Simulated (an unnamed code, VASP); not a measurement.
# TePtSe in two plane-wave programs, part 2 of 2

Aim: how closely do two programs agree when they are given the same cell, functional and k mesh? The cell is taken from a series of runs on this material, whose earlier steps may have relaxed, scaled, displaced or heated it; both programs get it as it stands.

VASP 6.6.1 and the unnamed code.

So far: The structure; the unnamed code: zone-centre phonons, PBEsol.

**3. VASP: zone-centre phonons, PBEsol**

Level of this step: PBEsol; plane waves and PAW (Pt, Se, Te) (VASP).

The same cell, functional and mesh now go to VASP, with its own data sets.

Lines of VASP's logs that name or quote its potential files are left out.

INCAR reads:

```
SYSTEM = TePtSe
PREC = Accurate
ENCUT = 500
EDIFF = 1E-08
NELM = 120
ISMEAR = 0
SIGMA = 0.01
LREAL = .FALSE.
ALGO = Normal
GGA = PS
NBANDS = 17
LASPH = .TRUE.
LORBIT = 11
LWAVE = .FALSE.
LCHARG = .FALSE.
ISIF = 2
LDIPOL = .TRUE.
IDIPOL = 3
DIPOL = 0.5 0.5 0.332
LVHAR = .TRUE.
IBRION = 8
GGA_COMPAT = .FALSE.
EFERMI = MIDGAP
NELMDL = -8
KPAR = 2
```

POSCAR reads:

```
TePtSe
1.0
    3.8405849639      0.0000000000      0.0000000000
   -1.9202924819      3.3925650270      0.0000000000
    0.0000000000      0.0000000000     30.0000000000
Pt Se Te
1 1 1
Direct
    0.9997067111      0.9994134220      0.3335381372
    0.3315132363      0.6630264726      0.3753644181
    0.6687800527      0.3375601053      0.2877641113
```

KPOINTS reads:

```
Automatic mesh
0
Gamma
9 9 1
0 0 0
```

PAW data sets: Pt, Se and Te (PBE family, release 64).

Command:

```
$ mpirun -np 2 vasp_std
```

Numbers of over 12 decimals in the logs are rounded to 6 here.

The log of the run:

```text
[banner, memory and clock lines left out]
running    2 mpi-ranks, on    1 nodes
 distrk:  each k-point on    1 cores,    2 groups
 distr:  one band on    1 cores,    1 groups

 POSCAR found type information on POSCAR PtSeTe
 POSCAR found :  3 types and       3 ions
|                                                                             |
|               ----> ADVICE to this user running VASP <----                  |
|                                                                             |
|     You enforced a specific xc type in the INCAR file but a different       |
|     [... a line on the potential file left out ...]
|     I HOPE YOU KNOW WHAT YOU ARE DOING!                                     |
|                                                                             |

 LDA part: xc-table for (Slater+PW92), standard interpolation
 POSCAR, INCAR and KPOINTS ok, starting setup
 FFT: planning ... GRIDC
 FFT: planning ... GRID_SOFT
 FFT: planning ... GRID
 WAVECAR not read
 entering main loop
       N       E                     dE             d eps       ncg     rms          rms(c)
DAV:   1     0.166593954584E+03    0.16659E+03   -0.63699E+03   850   0.857E+02
DAV:   2     0.365683332023E+01   -0.16294E+03   -0.15426E+03  1421   0.152E+02
DAV:   3    -0.157558500262E+02   -0.19413E+02   -0.19293E+02  1088   0.663E+01
DAV:   4    -0.160714143207E+02   -0.31556E+00   -0.31517E+00  1171   0.102E+01
DAV:   5    -0.160783491285E+02   -0.69348E-02   -0.69345E-02  1360   0.137E+00
DAV:   6    -0.160783906017E+02   -0.41473E-04   -0.41473E-04  1203   0.103E-01
DAV:   7    -0.160783919698E+02   -0.13681E-05   -0.13681E-05  1343   0.160E-02
DAV:   8    -0.160783919821E+02   -0.12279E-07   -0.12196E-07  1201   0.148E-03    0.124E+01
DAV:   9    -0.154792561851E+02    0.59914E+00   -0.42963E+00  1140   0.183E+01    0.759E+00
DAV:  10    -0.153522188972E+02    0.12704E+00   -0.13608E+00   987   0.104E+01    0.300E+00
DAV:  11    -0.152890119928E+02    0.63207E-01   -0.14067E-01  1157   0.340E+00    0.691E-01
DAV:  12    -0.152851952757E+02    0.38167E-02   -0.33893E-02  1198   0.145E+00    0.233E-01
DAV:  13    -0.152852131144E+02   -0.17839E-04   -0.18949E-03  1206   0.311E-01    0.180E-01
DAV:  14    -0.152853913752E+02   -0.17826E-03   -0.65133E-04  1105   0.151E-01    0.951E-02
[...]
DAV:  25    -0.152854040445E+02   -0.12580E-05   -0.18733E-08   951   0.587E-04    0.287E-04
DAV:  26    -0.152854050165E+02   -0.97202E-06   -0.14747E-08   910   0.272E-04    0.339E-04
DAV:  27    -0.152854052196E+02   -0.20304E-06   -0.36665E-09   971   0.282E-04    0.114E-04
DAV:  28    -0.152854055700E+02   -0.35041E-06   -0.24003E-09   869   0.135E-04    0.502E-05
DAV:  29    -0.152854056770E+02   -0.10700E-06   -0.37945E-10   913   0.751E-05    0.542E-05
DAV:  30    -0.152854057514E+02   -0.74437E-07   -0.84874E-11   826   0.566E-05    0.206E-05
DAV:  31    -0.152854057764E+02   -0.24950E-07    0.35157E-10   848   0.325E-05    0.230E-05
DAV:  32    -0.152854057820E+02   -0.56050E-08    0.48976E-10   898   0.171E-05
   1 F= -.15285406E+02 E0= -.15285406E+02  d E =0.000000E+00
 Linear response reoptimize wavefunctions to high precision
DAV:   1    -0.152854057846E+02   -0.26587E-08    0.52293E-10   815   0.105E-05
DAV:   2    -0.152854057846E+02    0.27285E-10    0.52592E-10   970   0.217E-06
 Linear response DOF=           9
 Linear response progress:
  Degree of freedom:   1/  9
       N       E                     dE             d eps       ncg     rms          rms(c)
RMM:   1    -0.254460993246E+00   -0.25446E+00   -0.25129E-01  2594   0.331E+00
RMM:   2    -0.248829645329E+00    0.56313E-02   -0.73216E-03  2131   0.509E-01    0.198E-01
RMM:   3    -0.248662753705E+00    0.16689E-03   -0.42868E-04  2105   0.127E-01    0.119E-01
RMM:   4    -0.249124471097E+00   -0.46172E-03   -0.69594E-04  2214   0.144E-01    0.211E-02
RMM:   5    -0.249081822182E+00    0.42649E-04   -0.45691E-05  2218   0.417E-02    0.930E-03
[...]
first order change of Fermi-energy  -0.13874E+00
 force on displaced ion       1 direction 3 :   0.000   0.190 -14.628
 Linear response progress:
  Degree of freedom:   4/  9
       N       E                     dE             d eps       ncg     rms          rms(c)
RMM:   1    -0.769412917512E-01   -0.76941E-01    0.66482E-02  3325   0.147E+00
RMM:   2    -0.761935255276E-01    0.74777E-03   -0.25328E-03  2208   0.254E-01    0.104E-01
RMM:   3    -0.761615686657E-01    0.31957E-04   -0.11431E-04  2287   0.548E-02    0.587E-02
RMM:   4    -0.761709588728E-01   -0.93902E-05   -0.31885E-05  2376   0.334E-02    0.615E-03
RMM:   5    -0.761652545299E-01    0.57043E-05   -0.96644E-07  2483   0.617E-03    0.219E-03
RMM:   6    -0.761604279192E-01    0.48266E-05   -0.18676E-07  2496   0.225E-03    0.424E-04
RMM:   7    -0.761606593806E-01   -0.23146E-06    0.43892E-09  2522   0.633E-04    0.210E-04
RMM:   8    -0.761609012651E-01   -0.24188E-06   -0.20555E-08  2522   0.308E-04    0.781E-05
RMM:   9    -0.761609543539E-01   -0.53089E-07    0.17764E-08  2524   0.115E-04    0.345E-05
RMM:  10    -0.761609302789E-01    0.24075E-07    0.20283E-09  2442   0.738E-05    0.819E-06
RMM:  11    -0.761609477489E-01   -0.17470E-07    0.57408E-09  2596   0.249E-05    0.475E-06
[...]
RMM:   1    -0.111957590728E+00   -0.11196E+00    0.50256E-02  2232   0.145E+00
RMM:   2    -0.107946582140E+00    0.40110E-02   -0.35236E-03  1508   0.319E-01    0.247E-01
RMM:   3    -0.105836736695E+00    0.21098E-02   -0.13696E-02  1550   0.409E-01    0.205E-01
RMM:   4    -0.104043820955E+00    0.17929E-02   -0.14234E-03  1477   0.156E-01    0.884E-02
RMM:   5    -0.104010073293E+00    0.33748E-04   -0.27594E-04  1512   0.685E-02    0.228E-02
RMM:   6    -0.104104170979E+00   -0.94098E-04   -0.70840E-06  1514   0.138E-02    0.140E-02
RMM:   7    -0.104232288558E+00   -0.12812E-03   -0.57288E-06  1541   0.106E-02    0.297E-03
RMM:   8    -0.104248075767E+00   -0.15787E-04   -0.64619E-07  1536   0.314E-03    0.195E-03
RMM:   9    -0.104286518803E+00   -0.38443E-04   -0.88639E-07  1490   0.347E-03    0.115E-03
RMM:  10    -0.104326431113E+00   -0.39912E-04   -0.10080E-06  1521   0.299E-03    0.775E-04
RMM:  11    -0.104345254097E+00   -0.18823E-04   -0.66157E-07  1561   0.186E-03    0.311E-04
RMM:  12    -0.104350586853E+00   -0.53328E-05   -0.24056E-07  1567   0.822E-04    0.258E-04
RMM:  13    -0.104352267268E+00   -0.16804E-05    0.60123E-08  1617   0.112E-03    0.911E-05
RMM:  14    -0.104351801519E+00    0.46575E-06   -0.33413E-07  1599   0.264E-04    0.628E-05
[...]
RMM:  18    -0.104348988595E+00    0.54055E-06   -0.14201E-07  1625   0.649E-05    0.693E-06
RMM:  19    -0.104348807145E+00    0.18145E-06   -0.10336E-07  1563   0.310E-05    0.286E-06
RMM:  20    -0.104348779088E+00    0.28057E-07   -0.42112E-08  1498   0.222E-05    0.133E-06
RMM:  21    -0.104348824186E+00   -0.45098E-07   -0.24654E-08  1459   0.155E-05    0.818E-07
RMM:  22    -0.104348887810E+00   -0.63625E-07   -0.16667E-08  1463   0.146E-05    0.807E-07
RMM:  23    -0.104348925038E+00   -0.37228E-07   -0.11926E-08  1420   0.135E-05    0.394E-07
RMM:  24    -0.104348967337E+00   -0.42299E-07   -0.81187E-09  1453   0.135E-05    0.316E-07
RMM:  25    -0.104348976549E+00   -0.92123E-08   -0.23359E-09  1340   0.131E-05    0.134E-07
 first order change of Fermi-energy  -0.85884E-01
 force on displaced ion       2 direction 3 :   0.000   0.068  -9.048
 Linear response progress:
  Degree of freedom:   7/  9
       N       E                     dE             d eps       ncg     rms          rms(c)
RMM:   1    -0.410904725036E-01   -0.41090E-01    0.32926E-02  3448   0.105E+00
RMM:   2    -0.406946136696E-01    0.39586E-03   -0.19475E-03  2333   0.219E-01    0.906E-02
RMM:   3    -0.406375412847E-01    0.57072E-04   -0.93033E-05  2245   0.546E-02    0.582E-02
RMM:   4    -0.405836540368E-01    0.53887E-04   -0.25893E-05  2375   0.298E-02    0.818E-03
RMM:   5    -0.405748596489E-01    0.87944E-05   -0.11415E-06  2477   0.646E-03    0.400E-03
RMM:   6    -0.405690041331E-01    0.58555E-05   -0.24297E-07  2482   0.263E-03    0.136E-03
RMM:   7    -0.405685391967E-01    0.46494E-06   -0.43706E-08  2526   0.708E-04    0.650E-04
RMM:   8    -0.405684289978E-01    0.11020E-06   -0.74632E-08  2529   0.284E-04    0.278E-04
RMM:   9    -0.405683874286E-01    0.41569E-07    0.58078E-09  2513   0.117E-04    0.851E-05
RMM:  10    -0.405683951475E-01   -0.77189E-08    0.17724E-09  2471   0.611E-05    0.131E-05
 first order change of Fermi-energy  -0.89021E-03
 force on displaced ion       3 direction 1 :  -8.581  -0.001   0.001
 Linear response progress:
  Degree of freedom:   8/  9
       N       E                     dE             d eps       ncg     rms          rms(c)
RMM:   1    -0.415706619118E-01   -0.41571E-01    0.33503E-02  2105   0.105E+00
RMM:   2    -0.410736527824E-01    0.49701E-03   -0.19554E-03  1419   0.222E-01    0.918E-02
RMM:   3    -0.410191463267E-01    0.54506E-04   -0.10002E-04  1378   0.561E-02    0.594E-02
RMM:   4    -0.409672238441E-01    0.51922E-04   -0.26765E-05  1451   0.302E-02    0.905E-03
RMM:   5    -0.409582086494E-01    0.90152E-05   -0.14295E-06  1522   0.708E-03    0.432E-03
RMM:   6    -0.409542403886E-01    0.39683E-05   -0.36159E-07  1515   0.272E-03    0.252E-03
RMM:   7    -0.409516815780E-01    0.25588E-05   -0.35172E-08  1516   0.138E-03    0.988E-04
RMM:   8    -0.409516796928E-01    0.18852E-08   -0.36952E-09  1538   0.595E-04    0.337E-04
 first order change of Fermi-energy   0.93418E+00
 force on displaced ion       3 direction 2 :  -0.000  -8.451   0.090
 Linear response progress:
  Degree of freedom:   9/  9
       N       E                     dE             d eps       ncg     rms          rms(c)
RMM:   1    -0.775303133132E-01   -0.77530E-01    0.27299E-02  2325   0.114E+00
RMM:   2    -0.737664022292E-01    0.37639E-02   -0.27026E-03  1513   0.301E-01    0.223E-01
RMM:   3    -0.715106019525E-01    0.22558E-02   -0.13554E-02  1572   0.410E-01    0.199E-01
[... 12 lines left out ...]
RMM:  16    -0.699971420128E-01    0.68065E-06   -0.20626E-07  1642   0.170E-04    0.311E-05
RMM:  17    -0.699960820844E-01    0.10599E-05    0.23634E-09  1667   0.147E-04    0.130E-05
RMM:  18    -0.699956399350E-01    0.44215E-06   -0.82515E-08  1613   0.514E-05    0.890E-06
RMM:  19    -0.699952967467E-01    0.34319E-06    0.66139E-08  1616   0.466E-05    0.437E-06
RMM:  20    -0.699952587130E-01    0.38034E-07   -0.44837E-08  1556   0.210E-05    0.252E-06
RMM:  21    -0.699952558672E-01    0.28458E-08   -0.12029E-08  1479   0.143E-05    0.133E-06
 first order change of Fermi-energy  -0.55856E+00
 force on displaced ion       3 direction 3 :   0.000   0.094 -10.016
 Linear response finished
```

Hardware: 2 MPI ranks of Intel Xeon Platinum 8375C at 2.90GHz (Ice Lake), shared host.

OUTCAR, selected parts (step 3):

```text
ion  position               nearest neighbor table
   1  1.000  0.999  0.334-   2 2.56   2 2.56   2 2.58   3 2.62   3 2.62   3 2.63
   2  0.332  0.663  0.375-   1 2.56   1 2.56   1 2.58
   3  0.669  0.338  0.288-   1 2.62   1 2.62   1 2.63

  LATTYP: Found a base centered orthorhombic cell.
 ALAT       =     3.8405849639
 B/A-ratio  =     1.7666918237
 C/A-ratio  =     7.8113100692

 Subroutine GETGRP returns: Found  2 space group operations
 (whereof  2 operations were pure point group operations)

The static configuration has the point symmetry C_1h.

 Found     25 irreducible k-points:

   k-points           NKPTS =     25   k-points in BZ     NKDIM =     25   number of bands    NBANDS=     17

   dimension x,y,z NGX =    28 NGY =   28 NGZ =  224
   dimension x,y,z NGXF=    56 NGYF=   56 NGZF=  448

   ENCUT  =  500.0 eV  36.75 Ry    6.06 a.u.   7.00  7.11 54.70*2*pi/ulx,y,z

   NELECT =      22.0000    total number of electrons

 k-points in reciprocal lattice and weights: Automatic mesh
   0.00000000  0.00000000  0.00000000       0.012
   0.11111111  0.00000000  0.00000000       0.049
   0.22222222  0.00000000  0.00000000       0.049
   0.33333333  0.00000000  0.00000000       0.049
   0.44444444  0.00000000  0.00000000       0.049
   0.00000000  0.11111111  0.00000000       0.025
   0.11111111  0.11111111  0.00000000       0.049
   0.22222222  0.11111111  0.00000000       0.049
   0.33333333  0.11111111  0.00000000       0.049
[...]
0.00000000  0.44444444  0.00000000       0.025
   0.11111111  0.44444444  0.00000000       0.025

 dipolmoment           0.000000      0.000000      0.054355 electrons x Angstroem

 average (electrostatic) potential at core
       1 -77.2688       2 -61.1970       3 -97.4209

  Total       -0.3110981     -1.0993481     -0.0111572     -0.0000000      0.0003933      0.0000000
  in kB       -1.2751494     -4.5060811     -0.0457319     -0.0000000      0.0016119      0.0000000
  external PRESSURE =      -1.9423208 kB  Pullay stress =       0.0000000 kB

  energy-cutoff  :      500.00
  volume of cell :      390.88
      direct lattice vectors                 reciprocal lattice vectors
     3.840584964  0.000000000  0.000000000     0.260377002  0.147381110  0.000000000
    -1.920292482  3.392565027  0.000000000     0.000000000  0.294762220  0.000000000
     0.000000000  0.000000000 30.000000000     0.000000000  0.000000000  0.033333333

 POSITION                                       TOTAL-FORCE (eV/Angst)
 -----------------------------------------------------------------------------------
      1.92029      3.39058     10.00614         0.000000      0.000656     -0.006152
      0.00000      2.24936     11.26093        -0.000000     -0.000184      0.003937
      1.92029      1.14519      8.63292        -0.000000     -0.000472      0.002215
 -----------------------------------------------------------------------------------
    total drift:                               -0.000000      0.000027      0.000119

 Eigenvectors and eigenvalues of the dynamical matrix
 ----------------------------------------------------

   1 f  =    6.235338 THz    39.177784 2PiTHz  207.988485 cm-1    25.787274 meV
             X         Y         Z           dx          dy          dz
      1.920292  3.390575 10.006144    -0.000000   -0.056245    0.638483
      0.000000  2.249360 11.260933     0.000000    0.045973   -0.728034
      1.920292  1.145195  8.632923     0.000000    0.033353   -0.236467

   2 f  =    5.864689 THz    36.848928 2PiTHz  195.624968 cm-1    24.254394 meV
             X         Y         Z           dx          dy          dz
      1.920292  3.390575 10.006144     0.702317    0.000000    0.000000
      0.000000  2.249360 11.260933    -0.581311   -0.000000   -0.000000
      1.920292  1.145195  8.632923    -0.410889   -0.000000   -0.000000

   3 f  =    5.748622 THz    36.119658 2PiTHz  191.753395 cm-1    23.774380 meV
             X         Y         Z           dx          dy          dz
      1.920292  3.390575 10.006144    -0.000000    0.704491    0.042494
      0.000000  2.249360 11.260933     0.000000   -0.553890   -0.073682
      1.920292  1.145195  8.632923     0.000000   -0.435476    0.004916

   4 f  =    5.165211 THz    32.453979 2PiTHz  172.292898 cm-1    21.361587 meV
             X         Y         Z           dx          dy          dz
      1.920292  3.390575 10.006144    -0.000000    0.018641    0.301210
      0.000000  2.249360 11.260933     0.000000   -0.029611    0.520184
      1.920292  1.145195  8.632923     0.000000    0.000184   -0.798409

   5 f  =    4.551281 THz    28.596541 2PiTHz  151.814386 cm-1    18.822576 meV
             X         Y         Z           dx          dy          dz
      1.920292  3.390575 10.006144    -0.145726   -0.000000   -0.000000
      0.000000  2.249360 11.260933    -0.682381   -0.000000   -0.000000
      1.920292  1.145195  8.632923     0.716324    0.000000    0.000000

   6 f  =    4.482814 THz    28.166349 2PiTHz  149.530567 cm-1    18.539419 meV
             X         Y         Z           dx          dy          dz
      1.920292  3.390575 10.006144     0.000000   -0.120114   -0.004077
      0.000000  2.249360 11.260933     0.000000   -0.702649   -0.011270
      1.920292  1.145195  8.632923    -0.000000    0.701072    0.014536

   7 f/i=    0.000589 THz     0.003698 2PiTHz    0.019631 cm-1     0.002434 meV
             X         Y         Z           dx          dy          dz
      1.920292  3.390575 10.006144    -0.000000    0.696960   -0.001469
      0.000000  2.249360 11.260933    -0.000000    0.443281   -0.000928
      1.920292  1.145195  8.632923    -0.000000    0.563689   -0.001197

   8 f/i=    0.001813 THz     0.011394 2PiTHz    0.060489 cm-1     0.007500 meV
             X         Y         Z           dx          dy          dz
      1.920292  3.390575 10.006144     0.696789    0.000000   -0.000000
      0.000000  2.249360 11.260933     0.443210    0.000000   -0.000000
      1.920292  1.145195  8.632923     0.563959    0.000000   -0.000000

   9 f/i=    0.084794 THz     0.532774 2PiTHz    2.828411 cm-1     0.350678 meV
             X         Y         Z           dx          dy          dz
      1.920292  3.390575 10.006144     0.000000    0.001264    0.706956
      0.000000  2.249360 11.260933     0.000000    0.001258    0.440249
      1.920292  1.145195  8.632923     0.000000    0.001190    0.553524

 ELASTIC MODULI CONTR FROM IONIC RELAXATION (kBar)
 Direction    XX          YY          ZZ          XY          YZ          ZX
 --------------------------------------------------------------------------------
 XX        -149.8109    -81.7642   -135.6318     -0.0000     65.9349      0.0000
 YY         -81.7642   -138.6650   -133.4667     -0.0000    -55.9867     -0.0000
 ZZ        -135.6318   -133.4667   -161.4609     -0.0000      0.8714      0.0000
 XY          -0.0000     -0.0000     -0.0000    -36.8959     -0.0000     63.3046
 YZ          65.9349    -55.9867      0.8714     -0.0000   -121.9553     -0.0000
 ZX           0.0000     -0.0000      0.0000     63.3046     -0.0000   -110.6486
 --------------------------------------------------------------------------------

 vacuum level on the upper side and lower side of the slab         2.454         1.699
```

The PAW data sets were made with PBE, which is usual practice but a small mismatch for other functionals.

**4. Differences**

Known differences besides the potentials themselves: fixed occupations in the unnamed code, narrow Gaussian smearing in VASP; the unnamed code cuts the interaction across the vacuum, VASP repeats the sheet with a dipole correction; the data sets hold 50 valence electrons in the unnamed code (on its PAW soft_1 files) and 22 in VASP; the cutoff is 420 eV in the unnamed code and 500 eV in VASP; the unnamed code makes its cores anew for this functional, VASP keeps those of its PBE data sets. Total energies have different zeros and are not compared.

The two programs side by side:

| quantity | unnamed code | VASP | difference |
| --- | --- | --- | --- |
| optical mode 1 (cm⁻¹) | 149.4 | 149.5 | -0.11 % |
| optical mode 2 (cm⁻¹) | 151.7 | 151.8 | -0.08 % |
| optical mode 3 (cm⁻¹) | 172.1 | 172.3 | -0.14 % |
| optical mode 4 (cm⁻¹) | 191.3 | 191.8 | -0.24 % |
| optical mode 5 (cm⁻¹) | 195.1 | 195.6 | -0.26 % |
| optical mode 6 (cm⁻¹) | 207.2 | 208.0 | -0.38 % |

Modes are paired by rising frequency, not by their patterns, so a pair may set unlike modes beside each other; they are those without the splitting of longitudinal modes. With vacuum in the cell, a pressure given here is an average over mostly empty space and none of the material.

**5. Summary of results**

- r.m.s. difference of the optical zone-centre modes, each program's sorted by frequency (zone-centre phonons, PBEsol): 0.45 cm⁻¹

What this shows: The r.m.s. difference of the optical zone-centre modes, each program's sorted by frequency is 0.45 cm⁻¹ (zone-centre phonons, PBEsol). The data sets hold unlike numbers of valence electrons (50 in the unnamed code and 22 in VASP), so part of the differences comes from the potentials. How closely two codes agree says nothing of how well the functional describes the real material.

**A check: the dipole correction in a response run**

The input of VASP's phonon run in step 3 combines linear response (IBRION = 8) with the dipole correction (LDIPOL). VASP doesn't warn of that, but in this version the combination can spoil the modes that move atoms along the normal.

The rerun leaves the dipole correction out. Changes to INCAR:

```diff
-LDIPOL = .TRUE.
-IDIPOL = 3
-DIPOL = 0.5 0.5 0.332
-LVHAR = .TRUE.
-KPAR = 2
+KPAR = 8
```

KPAR shares the k points among the ranks. Before and after:

| run | LDIPOL |
| --- | --- |
| first run | on |
| rerun | off |
| finite displacements | on |

The modes in cm⁻¹, with imaginary ones negative and each column sorted, so that a row need not be the same vibration throughout:

| no. | first run | rerun | finite displacements | unnamed code, unchanged |
| --- | --- | --- | --- | --- |
| 1 | -2.8 | -0.1 | 0.0 | 0.0 |
| 2 | -0.1 | 0.0 | 0.0 | 0.0 |
| 3 | 0.0 | 0.0 | 0.0 | 0.0 |
| 4 | 149.5 | 149.5 | 149.5 | 149.4 |
| 5 | 151.8 | 151.8 | 151.8 | 151.7 |
| 6 | 172.3 | 172.6 | 172.5 | 172.1 |
| 7 | 191.8 | 191.8 | 191.8 | 191.3 |
| 8 | 195.6 | 195.6 | 195.6 | 195.1 |
| 9 | 208.0 | 207.6 | 207.6 | 207.2 |

Finite displacements (IBRION = 6) are an independent check, and do work with the dipole correction. Row by row, the rerun and that check differ by at most 0.1 cm⁻¹. The first run was on 2 MPI ranks of Intel Xeon Platinum 8375C at 2.90GHz (Ice Lake), shared host. The new runs used another build of VASP 6.6.1, on 8 MPI ranks of AMD EPYC (Zen 3) in a virtual machine, shared host.

Row by row, the first run and the rerun differ by at most 2.8 cm⁻¹. Row by row, the rerun and the unnamed code differ by at most 0.6 cm⁻¹. The other numbers above are still those of the first settings.

[Lines on the potential files, build, host, timing and source positions are cut from VASP's logs without a mark.]

[Logs are printed without paths, hosts, clocks, repeated set-up lines and the standing remarks that a program may print on its own settings, such as how far it seeks lower states.]

[Hosts, paths, dates, database ids (printed as entryN), source tags and the programs' standing remarks are cut or masked in the printed files.]
